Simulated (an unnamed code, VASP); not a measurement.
## Cross-check of MgB15N15O between VASP and the unnamed code

One calculation is typed for both programs; each brings its own data sets and cutoff. How far apart do they land? The cell is taken from a series of runs on this material, whose earlier steps may have relaxed or scaled it; both programs get it as it stands.

Calculated with the unnamed code; plane waves, with VASP 6.6.1 beside it; G0W0 gap at PBE.

## (1) Set-up

The cell holds 32 atoms: 1 Mg, 15 B, 1 O and 15 N. Cell: a = 6.261 Å, b = 6.261 Å, c = 6.261 Å, α = 109.5°, β = 109.5°, γ = 109.5°. It derives from BN. Nearest the centre at fractional (0.000, 0.125, 0.000): Mg1 at 0.75 Å, O17 at 1.05 Å, B5 at 2.06 Å, B2 at 2.06 Å, B16 at 2.06 Å, N22 at 2.20 Å, N29 at 2.20 Å, N20 at 2.20 Å.

As a file:

```
Mg B O N
1.0
    -3.61500    3.61500   -3.61500
     3.61500    3.61500    3.61500
     3.61500   -3.61500   -3.61500
Mg B O N
1 15 1 15
Cartesian
  0.0175 0.0175 0.0175
  1.8691 1.8691 -0.0050
  0.0033 0.0033 -3.6173
  1.7840 1.7840 -3.5729
  -1.7459 3.6100 -1.7459
  3.6571 1.7840 1.7840
  1.8167 -0.0415 -1.8293
  3.5735 1.7857 -1.7983
  0.0033 3.6127 0.0033
  1.8167 5.4007 -0.0415
  3.6127 0.0033 0.0033
  5.4007 1.8167 -0.0415
  1.7840 3.6571 1.7840
  -0.0415 1.8167 -1.8293
  1.7857 3.5735 -1.7983
  3.6100 -1.7459 -1.7459
  1.0600 1.0600 1.0600
  2.7301 2.7301 0.8988
  0.8738 0.8738 -2.7120
  2.5687 2.5687 -2.5739
  -0.8849 4.5138 -0.8849
  4.6561 2.5687 2.5687
  2.6989 0.8786 -0.8700
  0.8786 -0.8700 -4.5311
  0.8738 4.5180 0.8738
  -0.9161 2.7450 -2.7364
  4.5180 0.8738 0.8738
  2.7450 -0.9161 -2.7364
  2.5687 4.6561 2.5687
  0.8786 2.6989 -0.8700
  -0.8700 0.8786 -4.5311
  4.5138 -0.8849 -0.8849
```

## (2) VASP: G0W0 gap, PBE

Quasiparticle shifts depend on high empty states and on the cores, so they are the hardest test of two PAW sets.

Lines of VASP's logs that name or quote its potential files are left out.

Input file INCAR:

```
SYSTEM = MgB15N15O
PREC = Accurate
ENCUT = 460
ISMEAR = 0
SIGMA = 0.01
LREAL = Auto
GGA = PE
NBANDS = 434
ALGO = EVGW0
NELMGW = 1
ENCUTGW = 130
NOMEGA = 64
PRECFOCK = Fast
NBANDSGW = 76
LWAVE = .FALSE.
LCHARG = .FALSE.
```

Input file POSCAR:

```
MgB15N15O
1.0
   -3.6150000000      3.6150000000     -3.6150000000
    3.6150000000      3.6150000000      3.6150000000
    3.6150000000     -3.6150000000     -3.6150000000
Mg B O N
1 15 1 15
Direct
    0.0000000000      0.0048322419      0.0000000000
    0.2592215295      0.5170508604      0.2592215295
    0.5007756648      0.0009115230      0.5007756648
    0.7409143768      0.4934865531      0.7409143768
    0.7407784705      0.2578293309      0.0000000000
    0.0000000000      0.7525721763      0.2590856232
    0.2472737383      0.2455366320      0.5042950616
    0.4957049384      0.7412415704      0.7429786767
    0.4992243352      0.5001358581      0.0000000000
    0.7527262617      0.9982628937      0.2570213233
    0.0000000000      0.5001358581      0.4992243352
    0.2570213233      0.9982628937      0.7527262617
    0.2590856232      0.7525721763      0.0000000000
    0.5042950616      0.2455366320      0.2472737383
    0.7429786767      0.7412415704      0.4957049384
    0.0000000000      0.2578293309      0.7407784705
    0.0000000000      0.2932294896      0.0000000000
    0.2532907901      0.7552254722      0.2532907901
    0.4959652253      0.2417172273      0.4959652253
    0.7112952015      0.7105739548      0.7112952015
    0.7467092099      0.5019346821      0.0000000000
    0.0000000000      0.9992787533      0.2887047985
    0.2418510606      0.4948062405      0.4936252209
    0.5063747791      0.0011810196      0.7482258398
    0.5040347747      0.7457520020      0.0000000000
    0.7581489394      0.2529551799      0.2517741602
    0.0000000000      0.7457520020      0.5040347747
    0.2517741602      0.2529551799      0.7581489394
    0.2887047985      0.9992787533      0.0000000000
    0.4936252209      0.4948062405      0.2418510606
    0.7482258398      0.0011810196      0.5063747791
    0.0000000000      0.5019346821      0.7467092099
```

Input file KPOINTS:

```
Automatic mesh
0
Gamma
3 3 3
0 0 0
```

PAW data sets: Mg_sv_GW, B_GW, O_GW and N_GW (PBE family, release 64).

On the command line:

```console
$ export OMP_NUM_THREADS=3
$ mpirun -np 1 vasp_std
```

Numbers of over 12 decimals in the logs are rounded to 6 here.

What it wrote:

```text
[banner, memory and clock lines left out]
running    1 mpi-ranks, on    1 nodes
[...]
Offloading initialized ...    1 GPUs detected
[...]
|                                                                             |
|           W    W    AA    RRRRR   N    N  II  N    N   GGGG   !!!           |
|           W    W   A  A   R    R  NN   N  II  NN   N  G    G  !!!           |
|           W    W  A    A  R    R  N N  N  II  N N  N  G       !!!           |
|           W WW W  AAAAAA  RRRRR   N  N N  II  N  N N  G  GGG   !            |
|           WW  WW  A    A  R   R   N   NN  II  N   NN  G    G                |
|           W    W  A    A  R    R  N    N  II  N    N   GGGG   !!!           |
|                                                                             |
|     The default for ENCUTGWSOFT is different in this version of VASP.       |
|     please manually set ENCUTGWSOFT =130 in the INCAR file.                 |
|                                                                             |

[...]
total number of BLAS operations       5471.60 Gflops
NQ=   2    0.3333    0.0000    0.0000,
|.........|.........|.........|.........|.........|.........|.........|.........
[... 15 lines left out ...]
|.........|.........|.........|.........|.........|.........|.........|.........
 performed      15120000 updates of chi_q(r,r)
 total number of BLAS operations      49464.39 Gflops
 resolving degeneracies of screened two electron integrals

 calculate QP shifts <psi_nk| G(iteration)W_0 |psi_nk>: iteration 1
 entering main loop
[key lines of the parts left out:]
E-fermi :   9.7778
```

Parts of OUTCAR (step 2):

```text
 QP shifts <psi_nk| G(iteration)W_0 |psi_nk>: iteration 1
 for sc-GW calculations column KS-energies equals QP-energies in previous step
 and V_xc(KS)=  KS-energies - (<T + V_ion + V_H > + <T+V_H+V_ion>^1  + <V_x>^1)
 k-point   1 :       0.0000    0.0000    0.0000
  band No.  KS-energies  QP-energies   sigma(KS)   V_xc(KS)     V^pw_x(r,r')   Z            occupation Imag(sigma)
    ...
     65       6.7397       6.1291     -18.5451     -17.7988     -21.9145       0.8181       2.0000       0.1745
     66       7.5317       7.0742     -18.9059     -18.3508     -22.0390       0.8242       2.0000       0.1548
     67       7.9997       7.4871     -18.9148     -18.2899     -22.2602       0.8203       2.0000       0.1674
     68       7.9997       7.4871     -18.9148     -18.2899     -22.2602       0.8203       2.0000       0.1674
     69      11.5559      12.5612     -11.4386     -12.6248      -7.4097       0.8476       0.0000      -0.1440
     70      12.2075      13.1992     -11.3118     -12.4811      -7.2428       0.8481       0.0000      -0.1461
     71      12.2075      13.1992     -11.3118     -12.4811      -7.2428       0.8481       0.0000      -0.1461
     72      16.1723      17.6655     -12.1945     -13.9889      -7.3994       0.8322       0.0000      -0.1940
    ...

[... 3 further parts left out ...]
[key lines of the parts left out:]
E-fermi :   9.7778
```

## (3) the unnamed code: G0W0 gap, PBE

The unnamed code runs on its PAW soft_1 files.

The same cell, functional and mesh now go to the unnamed code, which takes its cutoff from its data sets.

Input file input.yaml:

```yaml
crystal:
  lattice:
    - [-3.615, 3.615, -3.615]
    - [3.615, 3.615, 3.615]
    - [3.615, -3.615, -3.615]
  atoms:
    - { symbol: Mg, position: [0.0, 0.0048322419, 0.0] }
    - { symbol: B, position: [0.2592215295, 0.5170508604, 0.2592215295] }
    - { symbol: B, position: [0.5007756648, 0.000911523, 0.5007756648] }
    - { symbol: B, position: [0.7409143768, 0.4934865531, 0.7409143768] }
    - { symbol: B, position: [0.7407784705, 0.2578293309, 0.0] }
    - { symbol: B, position: [0.0, 0.7525721763, 0.2590856232] }
    - { symbol: B, position: [0.2472737383, 0.245536632, 0.5042950616] }
    - { symbol: B, position: [0.4957049384, 0.7412415704, 0.7429786767] }
    - { symbol: B, position: [0.4992243352, 0.5001358581, 0.0] }
    - { symbol: B, position: [0.7527262617, -0.0017371063, 0.2570213233] }
    - { symbol: B, position: [0.0, 0.5001358581, 0.4992243352] }
    - { symbol: B, position: [0.2570213233, -0.0017371063, 0.7527262617] }
    - { symbol: B, position: [0.2590856232, 0.7525721763, 0.0] }
    - { symbol: B, position: [0.5042950616, 0.245536632, 0.2472737383] }
    - { symbol: B, position: [0.7429786767, 0.7412415704, 0.4957049384] }
    - { symbol: B, position: [0.0, 0.2578293309, 0.7407784705] }
    - { symbol: O, position: [0.0, 0.2932294896, 0.0] }
    - { symbol: "N", position: [0.2532907901, 0.7552254722, 0.2532907901] }
    - { symbol: "N", position: [0.4959652253, 0.2417172273, 0.4959652253] }
    - { symbol: "N", position: [0.7112952015, 0.7105739548, 0.7112952015] }
    - { symbol: "N", position: [0.7467092099, 0.5019346821, 0.0] }
    - { symbol: "N", position: [0.0, -0.0007212467, 0.2887047985] }
    - { symbol: "N", position: [0.2418510606, 0.4948062405, 0.4936252209] }
    - { symbol: "N", position: [0.5063747791, 0.0011810196, 0.7482258398] }
    - { symbol: "N", position: [0.5040347747, 0.745752002, 0.0] }
    - { symbol: "N", position: [0.7581489394, 0.2529551799, 0.2517741602] }
    - { symbol: "N", position: [0.0, 0.745752002, 0.5040347747] }
    - { symbol: "N", position: [0.2517741602, 0.2529551799, 0.7581489394] }
    - { symbol: "N", position: [0.2887047985, -0.0007212467, 0.0] }
    - { symbol: "N", position: [0.4936252209, 0.4948062405, 0.2418510606] }
    - { symbol: "N", position: [0.7482258398, 0.0011810196, 0.5063747791] }
    - { symbol: "N", position: [0.0, 0.5019346821, 0.7467092099] }
kpoints:
  mp_grid: { grid: [3, 3, 3] }
hamiltonian:
  xc: pbe
  pseudopotentials: { kind: paw, paw: { folder: soft_1 } }
scf:
  occupations: { method: fixed }
gw:
  n_empty_bands: 366
  ecut_chi: 130.0
  qp_bands: [v5, c5]
  qp_kpoints: band_edges
  screening: { model: contour_deformation }
```

On the command line:

```console
$ dft run input.yaml --threads 3 --pin off --max-ram 92160MiB --backend cuda --events-out ev --progress --plain --runs-dir out --devices 1 --max-vram 13GiB
```

What it wrote:

```text
GPUs: using 1 of 1 available (devices: 1).
Engine: dft, x86_64-unknown-linux-gnu
Pseudopotentials: kind: paw
Pseudopotential: Mg, paw, valence charge 10, recommended cutoff 420 eV (normal), soft_1/Mg.paw
Pseudopotential: B, paw, valence charge 3, recommended cutoff 420 eV (normal), soft_1/B.paw
[... 6 lines left out ...]
  correlation = pbe_c(beta = beta)
device memory: the entry about to start is reckoned to put 4.5 GiB on a device that reports 54.4 GiB free (of which the cap on the GPU budget leaves the run 13.0 GiB)
GPU FFT provider: cuFFT
GPU libraries: cuBLAS 13.8.2, cuFFT 12.4.0, cuSOLVER 12.3.4
Crystal: 32 atoms, lattice volume = 188.967 Å³
Basis set: ecut = 420 eV, 3589 PW (Γ)
Bands: 100, of which v1, the nominal top of the filled ones, is band 68 counted from 1 (67 counted from 0)
Symmetry: 6 space group operations
Space group: R3m (ITA 160), of the structure as read, at distance tolerance 5.7e-5 Å
k-points: 6 of 27 (time reversal used)
Non-local potential: Mg, projectors of the file, l = 0: 3, l = 1: 2, l = 2: 1
Non-local potential: B, projectors of the file, l = 0: 2, l = 1: 2, l = 2: 1
Non-local potential: O, projectors of the file, l = 0: 2, l = 1: 2, l = 2: 1
Non-local potential: N, projectors of the file, l = 0: 2, l = 1: 2, l = 2: 1
PAW form: soft (Blöchl's): semilocal exchange-correlation on the pseudo side does not see the compensation charge
PAW one-centre angular grid: Mg, 110 points (default); XC on 64 Gauss nodes
PAW one-centre angular grid: B, 110 points (default); XC on 64 Gauss nodes
PAW one-centre angular grid: O, 110 points (default); XC on 64 Gauss nodes
PAW one-centre angular grid: N, 110 points (default); XC on 64 Gauss nodes
Initial density: superposition of atomic densities (chi_scale 0.1, normalization cell, long waves kept (reshape's long-wave potential 0.10 eV rms))
Initial wavefunctions: pseudopotential atomic-orbital guess
GPU buffer pool allocated for 91125 grid points (all kernels)
GPU transforms: local potential and band sums: pruned to the plane-wave sphere, on 45×45×45
Functional: x = pbe(κ = 0.804, μ = 0.219515), c = pbe(β = 0.066725)
SCF iter   1: F=—  HF=-10636.300489 eV  |F-HF|=—  |Δ(HF+E_count)|=         —  Δρ=1.57e-1  dr2=4.23e1  ethr=3.10e-3  ⟨swp⟩=5.0  Hψ=2224  notcnv=0  defer=173
preconditioner: auto → Resta (q_TF=auto, 2.583 Å⁻¹)  ε∞=3.8  [insulator: Δε(μ)=5.248 eV  Ē_g=18.323 eV  n_scr=54 (ndim 8)  ℏωp=30.6 eV  f_vac=0.000  ε∞_Penn≈3.8]
SCF iter   2: F=—  HF=-10623.888084 eV  |F-HF|=—  |Δ(HF+E_count)|=    1.24e1  Δρ=6.71e-2  dr2=6.66e0  ethr=3.10e-3  ⟨swp⟩=3.0  Hψ=1148  notcnv=0  defer=172
SCF iter   3: F=—  HF=-10622.229950 eV  |F-HF|=—  |Δ(HF+E_count)|=    1.66e0  Δρ=2.47e-2  dr2=9.05e-1  ethr=3.10e-3  ⟨swp⟩=3.0  Hψ=1117  notcnv=0  defer=168
SCF iter   4: F=—  HF=-10622.095055 eV  |F-HF|=—  |Δ(HF+E_count)|=   1.35e-1  Δρ=4.39e-3  dr2=2.37e-2  ethr=6.65e-4  ⟨swp⟩=2.7  Hψ=796  notcnv=0  defer=177
SCF iter   5: F=—  HF=-10622.100948 eV  |F-HF|=—  |Δ(HF+E_count)|=   5.89e-3  Δρ=1.77e-3  dr2=2.98e-3  ethr=1.75e-5  ⟨swp⟩=2.8  Hψ=850  notcnv=0  defer=178
SCF iter   6: F=—  HF=-10622.102817 eV  |F-HF|=—  |Δ(HF+E_count)|=   1.87e-3  Δρ=4.18e-4  dr2=1.51e-4  ethr=2.19e-6  ⟨swp⟩=2.0  Hψ=861  notcnv=0  defer=178
SCF iter   7: F=—  HF=-10622.103015 eV  |F-HF|=—  |Δ(HF+E_count)|=   1.98e-4  Δρ=1.02e-4  dr2=1.13e-5  ethr=1.11e-7  ⟨swp⟩=2.0  Hψ=853  notcnv=0  defer=178
SCF iter   8: F=—  HF=-10622.103020 eV  |F-HF|=—  |Δ(HF+E_count)|=   5.45e-6  Δρ=2.35e-5  dr2=6.05e-7  ethr=8.29e-9  ⟨swp⟩=2.0  Hψ=984  notcnv=0  defer=168
SCF iter   9: F=-10622.103021 eV  HF=-10622.103021 eV  |F-HF|=3.73e-8  |Δ(HF+E_count)|=   5.60e-7  Δρ=5.70e-6  dr2=3.79e-8  ethr=7.35e-11  ⟨swp⟩=17.0  Hψ=3698  notcnv=0
SCF 1 converged in 9 iterations: F = -10622.103021 eV  dr2 = 3.79e-8
  greatest PAW one-centre occupation: 1.001 electrons in one spin orbital (limit 2), on the Mg atom at site 0 (counted from 0), in its partial waves of l = 1
device memory: the entry about to start is reckoned to put 5.7 GiB (of the 5.7 GiB reckoned in all, the device holds 0.1 GiB already) on a device that reports 50.6 GiB free (of which the cap on the GPU budget leaves the run 12.9 GiB)
NSCF: frozen V_eff on 6 k-points
the band table was solved once the SCF had ended and its energy, with any forces and stress, was formed, with the checks that follow a solve (2314 applications of the Hamiltonian). They found nothing against the state; the energy, forces and stress were not computed again (output.eigenvalues in the input reference)
[...]
k-point 1: bands = [... 64 lower, 10.6950, 10.9606, 11.3059, 11.6207, 16.7703, 17.3464, 17.5058, 19.1852, ... 28 higher]
  k-point 2: bands = [... 64 lower, 10.4390, 10.7842, 11.3751, 11.8248, 16.7713, 17.3369, 17.5058, 19.0909, ... 28 higher]
  k-point 5: bands = [... 64 lower, 9.6730, 10.3582, 11.1352, 11.4165, 17.1470, 18.4469, 18.6742, 18.8462, ... 28 higher]
--- G₀W₀: contour deformation, 6 samples at zero and on the imaginary axis and 2 off it, 27 q-points, 366 empty bands' worth ---
  eigenvalues of the whole cell's RPA ε∞ on this k-mesh (on a slab, of 1 + 4πα/V) = 4.3113, 4.3113, 4.3251; static W/v taken at q = 0 is 0.231702
  bands read: the sum over 434 bands ends inside a degenerate multiplet in 1 slot, whose members it reads at an even weight; the widest, k=0: bands 434 to 435 (counted from 1) at 1/2 each
  gw.qp_kpoints: band_edges: 6 of 6 stored k-points solved, in 1 pass; an edge of the gap read off the rows below is read off those points alone
    ik  band        ε_KS         Σx   Σc(E_QP)       V_xc       Z   E_QP_lin       E_QP  E_QP is
     0    64     10.6405   -22.9265     3.4848   -18.7592  0.8218     9.9556     9.9579  root
     0    65     10.6405   -22.9265     3.4848   -18.7592  0.8218     9.9556     9.9579  root
     0    66     11.4336   -23.0969     3.2031   -19.3564  0.8267    10.8949    10.8961  root
     0    67     11.8975   -23.2977     3.4329   -19.2839  0.8229    11.3150    11.3166  root
     0    68     11.8975   -23.2977     3.4329   -19.2839  0.8229    11.3150    11.3166  root
     0    69     15.4656    -8.1777    -4.2429   -13.3811  0.8537    16.4295    16.4262  root
     0    70     16.1169    -7.9921    -4.2791   -13.2155  0.8544    17.0645    17.0612  root
     0    71     16.1169    -7.9921    -4.2791   -13.2155  0.8544    17.0645    17.0612  root
     0    72     20.0731    -8.8043    -5.1399   -15.3747  0.8376    21.5145    21.5035  root
     0    73     20.5356    -8.0726    -5.1708   -14.8103  0.8388    22.1154    22.1025  root
     1    64     10.1279   -22.5247     3.4422   -18.3706  0.8223     9.4135     9.4160  root
     1    65     10.6950   -23.0336     3.6018   -18.7033  0.8205     9.9637     9.9665  root
     1    66     10.9606   -23.0070     3.4952   -18.8362  0.8216    10.2827    10.2850  root
     1    67     11.3059   -23.1161     3.5055   -18.9571  0.8218    10.6502    10.6524  root
     1    68     11.6207   -23.2270     3.5269   -19.0638  0.8214    10.9823    10.9843  root
     1    69     16.7703    -8.4248    -4.4332   -13.9537  0.8492    17.8710    17.8661  root
     1    70     17.3464    -8.2499    -4.4306   -13.7464  0.8501    18.4169    18.4123  root
     1    71     17.5058    -8.2702    -4.4611   -13.8088  0.8497    18.5882    18.5834  root
     1    72     19.1852    -8.3943    -4.8679   -14.5642  0.8425    20.4956    20.4873  root
     1    73     19.6673    -8.4137    -4.9202   -14.6739  0.8406    21.0165    21.0074  root
     2    64     10.0408   -22.4772     3.4557   -18.2845  0.8221     9.3010     9.3038  root
     2    65     10.4390   -22.8913     3.6749   -18.4389  0.8188     9.6582     9.6616  root
     2    66     10.7842   -22.9228     3.3184   -18.9911  0.8246    10.1692    10.1709  root
     2    67     11.3751   -23.1332     3.6297   -18.8063  0.8197    10.6753    10.6778  root
[...]
5    66     10.3582   -22.9649     3.7800   -18.3612  0.8172     9.5304     9.5344  root
     5    67     11.1352   -23.1272     3.7525   -18.6288  0.8177    10.3862    10.3893  root
     5    68     11.4165   -23.1572     3.6779   -18.7760  0.8190    10.7105    10.7131  root
     5    69     17.1470    -8.2852    -4.5088   -13.9153  0.8488    18.2736    18.2684  root
     5    70     18.4469    -8.6403    -4.7888   -14.7410  0.8422    19.7669    19.7587  root
     5    71     18.6742    -8.3833    -4.8186   -14.5408  0.8435    20.0213    20.0130  root
     5    72     18.8462    -8.6447    -4.6873   -14.6056  0.8429    20.1274    20.1197  root
     5    73     19.1909    -8.4718    -4.7039   -14.4186  0.8427    20.4413    20.4337  root
```

Elapsed: 22 s, on 1 × NVIDIA H100 80GB HBM3 (shared by up to 6 runs) with 3 threads of AMD EPYC 7R13 (Zen 3), shared host; peak memory 1.8 GiB.

## (4) Comparison

Known differences besides the PAW data sets themselves: fixed occupations in the unnamed code, narrow Gaussian smearing in VASP; the cutoff is 420 eV in the unnamed code and 460 eV in VASP (PREC = Accurate, projectors in real space); VASP leaves aspherical gradient terms in its spheres out (LASPH is not set), the unnamed code keeps them; the unnamed code integrates over frequency by contour deformation, VASP on a grid of NOMEGA points. Total energies have different zeros and are not compared.

The two programs side by side:

```tsv
quantity	unnamed code	VASP	difference
G0W0 gap on the mesh (eV)	5.11	5.07	+0.04
PBE gap under it (eV)	3.57	3.56	+0.01
```

## (5) What came out

| Property | Result |
| --- | --- |
| difference in G0W0 gap on the mesh (G0W0 gap, PBE) | 0.035 eV |

The difference in G0W0 gap on the mesh is 0.035 eV (G0W0 gap, PBE), within the 0.15 eV picked in this series as the mark of a large difference. Differences of this kind measure data sets and numerical settings, not the functional's error against experiment.

## A fault in the set-up: too few frequencies

VASP gave no warning about it, but the frequency grid of VASP's run of step 2 is coarse. With NOMEGA = 64 and the range left to VASP, the grid reaches 287 eV, and near 10 eV its points lie 1.45 eV apart. Unless CSHIFT is set, fewer frequencies also mean a wider broadening of the response, and a wide broadening shifts the quasiparticle levels.

The cure is more frequencies, with the end of the grid's dense part (OMEGAMAX) set by hand. CSHIFT is fixed as well, or the broadening would change with every grid. After a fresh ground state and empty bands, the GW step runs with these changes:

```diff
-NOMEGA = 64
+NOMEGA = 384
+MAXMEM = 1400
+OMEGAMAX = 30
+CSHIFT = 0.2
```

MAXMEM only caps each rank's memory. Started by `mpirun -np 31 vasp_std`, it gives these band edges in OUTCAR:

```text
 k-point   1 :       0.0000    0.0000    0.0000
  band No.  KS-energies  QP-energies   sigma(KS)   V_xc(KS)     V^pw_x(r,r')   Z            occupation Imag(sigma)
    ...
     68       7.9996       7.4974     -18.9008     -18.2900     -22.2602       0.8223       2.0000       0.0251
     69      11.5559      12.5307     -11.4811     -12.6247      -7.4097       0.8524       0.0000      -0.0249
```

One finer run alone wouldn't show convergence, so it is part of a series:

| run | NOMEGA | OMEGAMAX (eV) | CSHIFT (eV) | spacing near 10 eV (eV) | gap (eV) |
| --- | --- | --- | --- | --- | --- |
| first run | 64 | default | default | 1.45 | 5.074 |
| the same again | 64 | default | default | 1.45 | 5.074 |
| test | 192 | 30 | 0.4 | 0.30 | 5.039 |
| test | 192 | 30 | 0.2 | 0.30 | 5.034 |
| rerun | 384 | 30 | 0.2 | 0.15 | 5.033 |

Doubling the grid from 192 to 384 points moves the gap by under 1 meV. Halving the broadening from 0.4 to 0.2 eV moves it by 6 meV. That leaves about 0.02 eV of doubt from the frequency integration. The first run was on 1 × NVIDIA H100 80GB HBM3 (shared with other runs) with 1 MPI rank × 3 threads of AMD EPYC 7R13 (Zen 3), shared host. The new runs used another build of VASP 6.6.1, on 31 MPI ranks of AMD EPYC (Zen 4) in a virtual machine, shared host.

The quasiparticle gap on this mesh is 5.03 eV, not 5.07 eV: the first grid put it 0.04 eV too high. The GW correction to the starting gap is +1.48 eV in place of +1.52 eV. Anything else that rests on VASP's first quasiparticle levels still carries the first grid's error. Convergence in the bands, the response cutoff and the k mesh is a separate matter, which this test doesn't settle.

Beside the unnamed code, whose run is unchanged:

| quantity (eV) | unnamed code | VASP, first | VASP, rerun | difference, first | difference, rerun |
| --- | --- | --- | --- | --- | --- |
| G0W0 gap | 5.11 | 5.07 | 5.03 | +0.04 | +0.08 |

The two programs' G0W0 gaps were 0.04 eV apart, and now are 0.08 eV apart. The error from VASP's frequency grid had made them look closer than they are.

[Lines on the potential files, build, host, timing and source positions are cut from VASP's logs without a mark.]

[Logs are printed without paths, hosts, clocks, repeated set-up lines and the standing remarks that a program may print on its own settings, such as how far it seeks lower states.]

[Hosts, paths, dates, database ids (printed as entryN), source tags and the programs' standing remarks are cut or masked in the printed files.]
